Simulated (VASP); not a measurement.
Runs of VASP 6.6.1 on MgBeS3. The structure is that of space group P3m1 (No. 156), or close to it. The cells are those of the table. 

| task | potentials or basis | cell | k mesh | cutoff (eV) | smearing | second run | gap on the mesh (eV) | pressure (GPa) | largest force (eV/Å) |
| --- | --- | --- | --- | --- | --- | --- | --- | --- | --- |
| single point | VASP PAW PBE potentials, release 64 (Mg, Be, S) | a = 3.746, b = 3.746, c = 7.459 Å, angles 90.0, 90.0, 120.0°, 5 atoms | 12 × 12 × 4 | 520 | gaussian 0.02 eV | - | 1.46 | -0.2 | 0.09 |
| single point | VASP PAW PBE potentials, release 64 (Mg_sv, Be, S) | a = 3.746, b = 3.746, c = 7.459 Å, angles 90.0, 90.0, 120.0°, 5 atoms | 12 × 12 × 4 | 600 | gaussian 0.02 eV | valence_matched | 1.47 | (a) | 0.10 |
| relaxation of cell and atoms | VASP PAW PBE potentials, release 64 (Mg, Be, S) | relaxed from a = 3.600, b = 3.600, c = 8.050 Å, angles 90.0, 90.0, 120.0°, 5 atoms | 5 × 5 × 2 | 600 | gaussian 0.2 eV | - | 1.50 | 0.0 | 0.04 |
| single point | VASP PAW PBE potentials, release 64 (Mg, Be, S) | a = 3.749, b = 3.749, c = 7.459 Å, angles 90.0, 90.0, 120.0°, 5 atoms | 5 × 5 × 2 | 520 | gaussian 0.2 eV | - | 1.47 | -0.3 | 0.09 |
| single point | VASP PAW PBE potentials, release 64 (Mg_sv, Be, S) | a = 3.749, b = 3.749, c = 7.459 Å, angles 90.0, 90.0, 120.0°, 5 atoms | 5 × 5 × 2 | 600 | gaussian 0.2 eV | valence_matched | 1.47 | -0.2 | 0.10 |

Alike in all rows: level PBE; no spin polarisation.

Q: Fill in the values left out.

A: (a) -0.1.

Caveats: some runs use coarse meshes; the cutoff is under 1.25 times the usual one of these potentials, so pressure, stress and relaxed cells hold a basis-set (Pulay) error (some runs); the relaxation stopped at a loose force limit of 0.08 eV/Å, so its end isn't a converged minimum (some runs).

A k mesh can miss the band edges.

The runs don't all hold the same shells in valence.

A second look at the settings:

There is a fault in the input of some of the VASP runs behind these results. With these potentials the plane-wave cutoff is too low for an accurate stress. An incomplete basis shows most in the stress, where it acts as a false pressure (Pulay stress), and so also in a relaxed cell. The usual choice for stresses is about 1.3 times the largest ENMAX.

Each run in the table below was done again with the change shown and all else as before. No other runs are compared here.

| run | change | quantity | first run | second run |
| --- | --- | --- | --- | --- |
| MgBeS3, PBE, 5×5×2 mesh, Mg_sv | ENCUT 600 → 650 | largest force on an atom (eV/Å) | 0.095 | 0.096 |
| MgBeS3, PBE, 12×12×4 mesh, Mg_sv | ENCUT 600 → 650 | largest force on an atom (eV/Å) | 0.101 | 0.100 |

The values in the table hardly move, which could only be known by checking.

All runs used VASP 6.6.1, the later ones in a build with local bug fixes that don't change this comparison. The second runs took 24 s to 130 s each on one core of an Intel Xeon, on a shared host.

The runs were launched with `mpirun -np 1 vasp_std > vasp.out`.
